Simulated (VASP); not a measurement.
InSb3:

```xyz
4
Lattice="0.0000 3.8150 3.8150 3.8150 0.0000 3.8150 3.8150 3.8150 0.0000" Properties=species:S:1:pos:R:3 pbc="T T T"
In    0.0000    0.0000    0.0000
Sb    3.8150    3.8150    3.8150
Sb    1.9075    1.9075    1.9075
Sb    5.7225    5.7225    5.7225
```

```yaml
Program: VASP 6.6.1
Task: relaxation of cell and atoms
Functional: PBE
Potentials_or_basis: VASP PAW PBE potentials, release 64 (In_d, Sb)
Cutoff: 500 eV
k_mesh: 4 × 4 × 4
Occupations: methfessel-paxton, width 0.02 eV
Spin: no spin polarisation
```

At the start: pressure -2.4 GPa; volume 27.76 Å³/atom.

Q: Where does the relaxation end?

A: Over 3 steps the energy falls by 9.8 meV/atom and the volume is 26.49 Å³/atom (-4.6 %); space group Fm-3m (No. 225, to 0.1 Å) before and after.

Step by step:
```tsv
step	energy change (eV)	largest force (eV/Å)	pressure (GPa)	volume (Å³)
1	0.0000	0.0000	-2.38	111.05
2	-0.0357	0.0000	0.75	104.54
3	-0.0393	0.0000	0.08	105.96
```

Final structure:
```yaml
crystal:
  lattice:
    - [0.00000, 3.75576, 3.75576]
    - [3.75576, 0.00000, 3.75576]
    - [3.75576, 3.75576, 0.00000]
  atoms:
    - { symbol: In, position: [0.00000, 0.00000, 0.00000] }
    - { symbol: Sb, position: [0.50000, 0.50000, 0.50000] }
    - { symbol: Sb, position: [0.25000, 0.25000, 0.25000] }
    - { symbol: Sb, position: [0.75000, 0.75000, 0.75000] }
```

Caveat: the highest band isn't always empty, so the run may have too few bands.

Cost: the PBE cell relaxation behind this (4 atoms in its input) took 1.9 min of wall time on one MPI rank of Intel Xeon 8259CL. Command: `mpirun -np 1 vasp_std > vasp.out`. The host was shared with other jobs, which can slow a run.

A second look at the settings:

There is a warning in the output of the VASP run above:

```
Your highest band is occupied at some k-points! Unless you are
performing a calculation for an insulator or semiconductor, without
unoccupied bands, you have included TOO FEW BANDS!! Please increase
the parameter NBANDS in file INCAR to ensure that the highest band
is unoccupied at all k-points. It is always recommended to include
a few unoccupied bands to accelerate the convergence of
molecular-dynamics runs (even for insulators or semiconductors),
since the presence of unoccupied bands improves wavefunction
prediction and helps to suppress 'band-crossings'.
```

With 18 bands the highest one wasn't always empty. A run without an empty band can't tell whether further states should be occupied, and if they should, its results are off.

The run was repeated with this line in the INCAR, all else as before:

```
NBANDS = 26
```

The warning no longer appears.

|  | first run | second run |
| --- | --- | --- |
| relaxed volume per atom (Å³) | 26.49 | 26.49 |

Here the values hardly move, which could only be known by checking.

Both runs used VASP 6.6.1, the later one in a build with local bug fixes. The second took 54 s on one core of an Intel Xeon 6975P-C, on a shared host.
